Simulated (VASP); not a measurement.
CdSiN2:

```
Cd N Si
1.0
     3.03399    0.00000    0.00000
     0.00000    3.03399    0.00000
     0.00000    0.00000    5.11023
Cd N Si
1 2 1
Direct
  0.00000 0.00000 0.00000
  0.00000 0.50000 0.31974
  0.50000 0.00000 0.68026
  0.50000 0.50000 0.50000
```

Base run:

| Property | Result |
| --- | --- |
| Program | VASP 6.6.1 |
| Functional | r2SCAN |
| Potentials or basis | VASP PAW PBE potentials, release 64 (Cd, N, Si) |
| Cutoff | 520 eV |
| k mesh | 8 × 8 × 4 |
| Occupations | gaussian, width 0.01 eV |
| Spin | no spin polarisation |

Its results: band gap on the k mesh 1.55 eV, indirect (least direct gap 1.58 eV); electronic dielectric tensor (diagonal) 5.42, 5.42, 6.01.

**Question.** The run is repeated on the same cell with these changes: functional from r2SCAN to PBE. What comes out?

**Answer.** Band gap on the k mesh 1.18 eV, indirect (least direct gap 1.22 eV); electronic dielectric tensor (diagonal) 6.48, 6.48, 6.55.

r2SCAN gives the wider gap, since meta-GGAs in the generalised Kohn-Sham scheme recover part of the derivative discontinuity.

A k mesh can miss the band edges.

Time and hardware: of two timed runs behind this (inputs of 4 atoms), the shorter took 2.5 min of wall time and the longer 19 min, on one MPI rank of Intel Xeon 6975P-C (Granite Rapids). Launch command: `mpirun -np 1 vasp_std > vasp.out`. The hosts were shared, so the times are rough.

Checking the settings:

The output of one of the VASP runs behind these results (CdSiN2, r2SCAN, 8×8×4 mesh) holds a warning:

```
One or more components of EFIELD_PEAD are too large for comfort. In
all probability, you are too near to the onset of Zener tunneling.
Possible SOLUTIONS:
) Choose a smaller electric field.
) Use a less dense grid of k-points.
```

The finite field is too strong for this gap and k mesh. Near the onset of Zener tunnelling the polarised state is no longer stable, and the response needn't be linear. A weaker field also needs a tight EDIFF, as the signal shrinks with it.

So the calculation was run again with this line in the INCAR, and nothing else changed:

```
EFIELD_PEAD = 0.002 0.002 0.002
```

The warning no longer appears.

|  | first run | second run |
| --- | --- | --- |
| electronic dielectric constant, mean of the diagonal | 5.61 | 5.58 |

Here the values hardly move, which could only be known by checking.

Both runs used VASP 6.6.1, the later one in a build with local bug fixes. The second took 18 min on one core of an Intel Xeon Platinum 8259CL, on a shared host.
